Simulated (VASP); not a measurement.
# BeOs3: accuracy against cost in the SCF solver and smearing, part 5 of 5

How sensitive are energy, pressure and forces of BeOs3 to the SCF solver and smearing? The atoms are off their equilibrium sites, so that forces can be compared too. The series runs use PBEsol, on a cell relaxed with PBE. The cell is invented: it takes the structure of a Materials Project entry for MgRh3 (space group 44 there), with all of its atoms replaced by other elements, volume scaled by an estimate. It may not be a known or stable phase.

VASP 6.6.1, plane waves and PAW; the level of theory is named at each step.

Still holding for the runs below: The k-mesh is coarse for a metal.

So far. Step 19 (Smearing: ISMEAR = 1, SIGMA = 0.1): Against the run before the energy at zero width moves by -0.09 meV an atom while the pressure stays within 0.01 GPa, after 15 cycles in 67 s. The entropy term T·S comes to 0.02 meV an atom in size.

## Step 20: Smearing: ISMEAR = 1, SIGMA = 0.2

Level of this step: PBEsol; plane waves and PAW (Os, Be); invented cell (VASP).

The input, INCAR:

```
SYSTEM = BeOs3
PREC = Accurate
ENCUT = 400
EDIFF = 1E-06
NELM = 100
ISMEAR = 1
SIGMA = 0.2
LREAL = .FALSE.
ALGO = Normal
GGA = PS
LORBIT = 11
LWAVE = .FALSE.
LCHARG = .FALSE.
KPAR = 2
ISIF = 2
```

The input, POSCAR:

```
BeOs3
1.0
   -1.3664569133      4.3516864410      2.2734699165
    1.3664569133     -4.3516864410      2.2734699165
    1.3664569133      4.3516864410     -2.2734699165
Os Be
3 1
Direct
    0.7281230000      0.0025310000      0.7418340000
    0.2645100000     -0.0014330000      0.2696020000
    0.6890260000      0.6871380000     -0.0003980000
    0.1554780000      0.6490780000      0.4984420000
```

The input, KPOINTS:

```
Automatic mesh
0
Gamma
5 8 7
0 0 0
```

Potentials, in the order of the species: Os and Be (PBE family, release 64).

Command:

```console
> mpirun -np 2 vasp_std
```

The log of the run:

```text
[... set-up lines as in an earlier step ...]
 entering main loop
       N       E                     dE             d eps       ncg     rms          rms(c)
DAV:   1     0.122885134857E+03    0.12289E+03   -0.10501E+04  4794   0.116E+03
DAV:   2    -0.284839279161E+02   -0.15137E+03   -0.14726E+03  5041   0.398E+02
DAV:   3    -0.422274652594E+02   -0.13744E+02   -0.13252E+02  7071   0.799E+01
DAV:   4    -0.425874534117E+02   -0.35999E+00   -0.35758E+00  5832   0.163E+01
[...]
DAV:  13    -0.398768988042E+02    0.21660E-05   -0.33907E-05  7108   0.543E-02    0.640E-03
DAV:  14    -0.398768974030E+02    0.14012E-05   -0.39751E-06  3421   0.189E-02    0.381E-03
DAV:  15    -0.398768972975E+02    0.10551E-06   -0.46831E-07  2667   0.754E-03
   1 F= -.39876897E+02 E0= -.39877552E+02  d E =0.196487E-02
```

Wall time 70 s (2 MPI ranks of AMD EPYC 9R14 (Zen 4), shared host); peak memory 0.46 GiB; 2.3 min of CPU time.

Parts of OUTCAR (step 20):

```text
  Total       -3.2793877     -2.4526537     -2.7947550     -0.0892340     -0.0565945      0.0495139
  in kB      -97.1629305    -72.6681447    -82.8040503     -2.6438583     -1.6768017      1.4670157
  external PRESSURE =     -84.2117085 kB  Pullay stress =       0.0000000 kB

 POSITION                                       TOTAL-FORCE (eV/Angst)
 -----------------------------------------------------------------------------------
      0.02219      6.38578     -0.02542        -0.169258     -0.050055      0.365922
      1.37146     -2.02116      2.25864        -0.004686      0.083332      0.117563
      1.36333      4.35817      0.85610         0.151461      0.022944     -0.418936
      1.35558      0.02107      0.69594         0.022483     -0.056221     -0.064550
 -----------------------------------------------------------------------------------
    total drift:                                0.000016     -0.000023     -0.000049

  FREE ENERGIE OF THE ION-ELECTRON SYSTEM (eV)
  ---------------------------------------------------
  free  energy   TOTEN  =       -39.8768972975 eV

  energy  without entropy=      -39.8788621650  energy(sigma->0) =      -39.87755225

[... 2 parts as in an earlier step ...]

[... 1 further part left out ...]
[key lines of the parts left out:]
E-fermi :   7.6603
```

Against the run before the energy at zero width stays within 0.01 meV an atom; the pressure moves by -0.01 GPa, after 15 cycles in 70 s. The entropy term T·S comes to 0.49 meV an atom in size.

## Step 21: Smearing: ISMEAR = 1, SIGMA = 0.5

Changes to INCAR since step 20:

```diff
@@ -6,3 +6,3 @@
 ISMEAR = 1
-SIGMA = 0.2
+SIGMA = 0.5
 LREAL = .FALSE.
```

POSCAR is that of step 20.

KPOINTS is that of step 20.

Command:

```console
> mpirun -np 2 vasp_std
```

The log of the run:

```text
[... set-up lines as in an earlier step ...]
 entering main loop
       N       E                     dE             d eps       ncg     rms          rms(c)
DAV:   1     0.122881993246E+03    0.12288E+03   -0.10501E+04  4794   0.116E+03
DAV:   2    -0.284851554997E+02   -0.15137E+03   -0.14727E+03  5041   0.398E+02
DAV:   3    -0.422229380551E+02   -0.13738E+02   -0.13257E+02  7071   0.800E+01
DAV:   4    -0.425824805948E+02   -0.35954E+00   -0.35724E+00  5832   0.163E+01
[...]
DAV:  13    -0.398716375952E+02    0.44201E-06   -0.24725E-05  5837   0.454E-02    0.696E-03
DAV:  14    -0.398716359186E+02    0.16766E-05   -0.28069E-06  3099   0.152E-02    0.409E-03
DAV:  15    -0.398716355502E+02    0.36844E-06   -0.56247E-07  2672   0.857E-03
   1 F= -.39871636E+02 E0= -.39876481E+02  d E =0.145350E-01
```

Run time: 68 s. Hardware: 2 MPI ranks; peak memory 0.45 GiB.

From OUTCAR (step 21):

```text
  Total       -3.2384642     -2.5111340     -2.7925484     -0.1128712     -0.0611425      0.0848120
  in kB      -95.9504351    -74.4008229    -82.7386728     -3.3441900     -1.8115525      2.5128411
  external PRESSURE =     -84.3633103 kB  Pullay stress =       0.0000000 kB

 POSITION                                       TOTAL-FORCE (eV/Angst)
 -----------------------------------------------------------------------------------
      0.02219      6.38578     -0.02542        -0.154867     -0.091928      0.375881
      1.37146     -2.02116      2.25864         0.003103      0.103589      0.154692
      1.36333      4.35817      0.85610         0.128129      0.043164     -0.460213
      1.35558      0.02107      0.69594         0.023635     -0.054825     -0.070360
 -----------------------------------------------------------------------------------
    total drift:                                0.000006     -0.000049      0.000050

  FREE ENERGIE OF THE ION-ELECTRON SYSTEM (eV)
  ---------------------------------------------------
  free  energy   TOTEN  =       -39.8716355502 eV

  energy  without entropy=      -39.8861705952  energy(sigma->0) =      -39.87648057

[... 2 parts as in an earlier step ...]

[... 1 further part left out ...]
[key lines of the parts left out:]
E-fermi :   7.6635
```

Against the run before the energy at zero width moves by +0.27 meV an atom and the pressure by -0.02 GPa, after 15 cycles in 68 s. The entropy term T·S comes to 3.63 meV an atom in size.

## Step 22: Smearing: ISMEAR = -5

Changes to INCAR since step 21:

```diff
@@ -5,4 +5,4 @@
 NELM = 100
-ISMEAR = 1
-SIGMA = 0.5
+ISMEAR = -5
+SIGMA = 0.05
 LREAL = .FALSE.
```

POSCAR is that of step 21.

KPOINTS is that of step 21.

Command:

```console
> mpirun -np 2 vasp_std
```

The log of the run:

```text
[... set-up lines as in an earlier step ...]
 entering main loop
       N       E                     dE             d eps       ncg     rms          rms(c)
DAV:   1     0.122868739496E+03    0.12287E+03   -0.10501E+04  4794   0.116E+03
DAV:   2    -0.284905217603E+02   -0.15136E+03   -0.14748E+03  5041   0.398E+02
DAV:   3    -0.422317164102E+02   -0.13741E+02   -0.13362E+02  7071   0.800E+01
DAV:   4    -0.425913949895E+02   -0.35968E+00   -0.35765E+00  5832   0.163E+01
[...]
DAV:  13    -0.398775742181E+02    0.17827E-05   -0.26015E-05  5138   0.462E-02    0.688E-03
DAV:  14    -0.398775722640E+02    0.19540E-05   -0.19794E-06  2891   0.120E-02    0.429E-03
DAV:  15    -0.398775720115E+02    0.25255E-06   -0.52899E-07  2675   0.934E-03
   1 F= -.39877572E+02 E0= -.39877572E+02  d E =0.000000E+00
 -----------------------------------------------------------------------------
|                                                                             |
|           W    W    AA    RRRRR   N    N  II  N    N   GGGG   !!!           |
|           W    W   A  A   R    R  NN   N  II  NN   N  G    G  !!!           |
|           W    W  A    A  R    R  N N  N  II  N N  N  G       !!!           |
|           W WW W  AAAAAA  RRRRR   N  N N  II  N  N N  G  GGG   !            |
|           WW  WW  A    A  R   R   N   NN  II  N   NN  G    G                |
|           W    W  A    A  R    R  N    N  II  N    N   GGGG   !!!           |
|                                                                             |
|     Tetrahedron method does not include variations of the Fermi             |
|     occupations, so forces and stress will be inaccurate. We suggest        |
|     using a different smearing scheme ISMEAR = 1 or 2 for metals in         |
|     relaxations.                                                            |
|                                                                             |
 -----------------------------------------------------------------------------
```

Run time: 66 s. Hardware: 2 MPI ranks; peak memory 0.45 GiB.

OUTCAR, selected parts (step 22):

```text
  Total       -3.3353408     -2.4931513     -2.6630480     -0.1468632     -0.0369974      0.0774918
  in kB      -98.8207299    -73.8680219    -78.9017868     -4.3513184     -1.0961728      2.2959554
  external PRESSURE =     -83.8635129 kB  Pullay stress =       0.0000000 kB

 POSITION                                       TOTAL-FORCE (eV/Angst)
 -----------------------------------------------------------------------------------
      0.02219      6.38578     -0.02542        -0.173235     -0.013917      0.374591
      1.37146     -2.02116      2.25864        -0.003036      0.050895      0.129338
      1.36333      4.35817      0.85610         0.153892      0.019477     -0.445349
      1.35558      0.02107      0.69594         0.022379     -0.056455     -0.058580
 -----------------------------------------------------------------------------------
    total drift:                               -0.000004     -0.000003      0.000074

  FREE ENERGIE OF THE ION-ELECTRON SYSTEM (eV)
  ---------------------------------------------------
  free  energy   TOTEN  =       -39.8775720115 eV

  energy  without entropy=      -39.8775720115  energy(sigma->0) =      -39.87757201

[... 2 parts as in an earlier step ...]

[... 1 further part left out ...]
[key lines of the parts left out:]
E-fermi :   7.6705
```

With tetrahedra the forces and stress of a metal are not exact derivatives of the energy.

Against the first of the series the energy at zero width moves by -0.09 meV an atom and the pressure by +0.02 GPa, after 15 cycles in 66 s.

## Step 23: The smearing series as a table

This step: convergence of PBEsol results with the smearing; plane waves and PAW; invented cell (VASP 6.6.1).

Derived from the runs above.

Differences are taken from the run with ISMEAR = -1, SIGMA = 0.01. Results of the series, by row:

```csv
setting,status,energy less the reference (meV/atom),pressure (GPa),largest force difference (meV/Å),SCF cycles,wall time (s)
"ISMEAR = -1, SIGMA = 0.01",converged,0,-8.407,0,15,71
"ISMEAR = -1, SIGMA = 0.05",converged,-0.06951,-8.367,21.73,15,70
"ISMEAR = -1, SIGMA = 0.1",converged,0.1799,-8.215,34.27,15,72
"ISMEAR = -1, SIGMA = 0.2",converged,1.174,-7.6,115.7,15,72
"ISMEAR = -1, SIGMA = 0.5",converged,3.1,-3.341,559.6,16,75
"ISMEAR = 1, SIGMA = 0.01",converged,-0.005322,-8.409,10.82,15,67
"ISMEAR = 1, SIGMA = 0.05",converged,0.001295,-8.408,4.768,15,68
"ISMEAR = 1, SIGMA = 0.1",converged,-0.0877,-8.408,15.73,15,67
"ISMEAR = 1, SIGMA = 0.2",converged,-0.08295,-8.421,26.53,15,70
"ISMEAR = 1, SIGMA = 0.5",converged,0.185,-8.436,63.66,15,68
ISMEAR = -5,converged,-0.08789,-8.386,38.31,15,66
```

## Step 24: Outcome

```json
{"fewest SCF cycles": "ALGO = Normal (15)", "most SCF cycles among converged runs": "IMIX = 1, AMIX = 0.2 (32)", "spread of the pressure over the SCF solver": "0.0363 GPa", "spread of the energy over the SCF solver": "2.8e-4 meV/atom", "spread of the pressure over the smearing": "5.10 GPa", "spread of the energy over the smearing": "3.19 meV/atom"}
```

What this shows: All SCF solvers that converged agree within 0.05 meV an atom. No setting beats the 72 s of ALGO = Normal by a fifth or more; the slowest converged run is IMIX = 1, AMIX = 0.2, at 2.2 min. On a shared host such times are rough. The usual rule keeps the entropy term T·S under 1 meV an atom, which holds up to a width of 0.01 eV for Fermi-Dirac and 0.2 eV for first-order Methfessel-Paxton. That rule is made for Methfessel-Paxton; with the other schemes the zero-width estimate is the energy to use. Farthest in energy from the narrowest smearing lies ISMEAR = -1, SIGMA = 0.5 (+3.1 meV an atom, +5.07 GPa, 559.6 meV/Å in forces). On a fixed mesh a narrow width is not the exact answer for a metal: it samples the Fermi surface more noisily. ALGO = Damped did not converge.

## A check: too few bands and LASPH was left off

The input and log of the run discussed here aren't shown above.

The log of the single point of BeOs3 at PBEsol with SIGMA = 0.5 and ISMEAR = -1 has this warning:

```text
 -----------------------------------------------------------------------------
|                                                                             |
|           W    W    AA    RRRRR   N    N  II  N    N   GGGG   !!!           |
|           W    W   A  A   R    R  NN   N  II  NN   N  G    G  !!!           |
|           W    W  A    A  R    R  N N  N  II  N N  N  G       !!!           |
|           W WW W  AAAAAA  RRRRR   N  N N  II  N  N N  G  GGG   !            |
|           WW  WW  A    A  R   R   N   NN  II  N   NN  G    G                |
|           W    W  A    A  R    R  N    N  II  N    N   GGGG   !!!           |
|                                                                             |
|     Your highest band is occupied at some k-points! Unless you are          |
|     performing a calculation for an insulator or semiconductor, without     |
|     unoccupied bands, you have included TOO FEW BANDS!! Please increase     |
|     the parameter NBANDS in file INCAR to ensure that the highest band      |
|     is unoccupied at all k-points. It is always recommended to include      |
|     a few unoccupied bands to accelerate the convergence of                 |
|     molecular-dynamics runs (even for insulators or semiconductors),        |
|     since the presence of unoccupied bands improves wavefunction            |
|     prediction and helps to suppress 'band-crossings'.                      |
|                                                                             |
 -----------------------------------------------------------------------------
```

With 17 bands, the top one holds electrons at some k points. With no empty band above it, the run can't tell whether further states should hold some too. If they should, the Fermi level and all that follows from it are off.

The input of the same run doesn't set LASPH, which is off by default. Inside the PAW spheres, exchange and correlation then miss part of what the density's non-spherical shape contributes. That usually matters most for d and f shells, such as those of Os, and VASP doesn't warn of it.

The rerun has more bands and turns LASPH on. Changes to INCAR:

```diff
+NBANDS = 40
+LASPH = .TRUE.
```

Before and after:

| run | bands | LASPH | pressure (GPa) | wall time |
| --- | --- | --- | --- | --- |
| first run | 17 | off | -3.34 | 75 s |
| the same again | 17 | off | -3.34 | 66 s |
| test | 32 | on | -3.29 | 1.8 min |
| rerun | 40 | on | -3.28 | 1.7 min |

The last two rows agree within 0.01 GPa, so these results are converged in these settings to about that. The warning on the bands is gone from the rerun's log. The first run was on 2 MPI ranks of AMD EPYC 9R14 (Zen 4), shared host. The new runs used another build of VASP 6.6.1, on 2 MPI ranks of AMD EPYC (Zen 3) in a virtual machine, shared host.

The pressure goes from -3.34 to -3.28 GPa. The other numbers above are still those of the first settings.

[Lines on the potential files, build, host, timing and source positions are cut from VASP's logs without a mark.]

[Logs are printed without paths, hosts, clocks, repeated set-up lines and the standing remarks that a program may print on its own settings, such as how far it seeks lower states.]

[Hosts, paths, dates, database ids (printed as entryN), source tags and the programs' standing remarks are cut or masked in the printed files.]

[In band tables of VASP the shares of atoms and orbitals are scaled to a sum of 1 inside the atoms' spheres.]
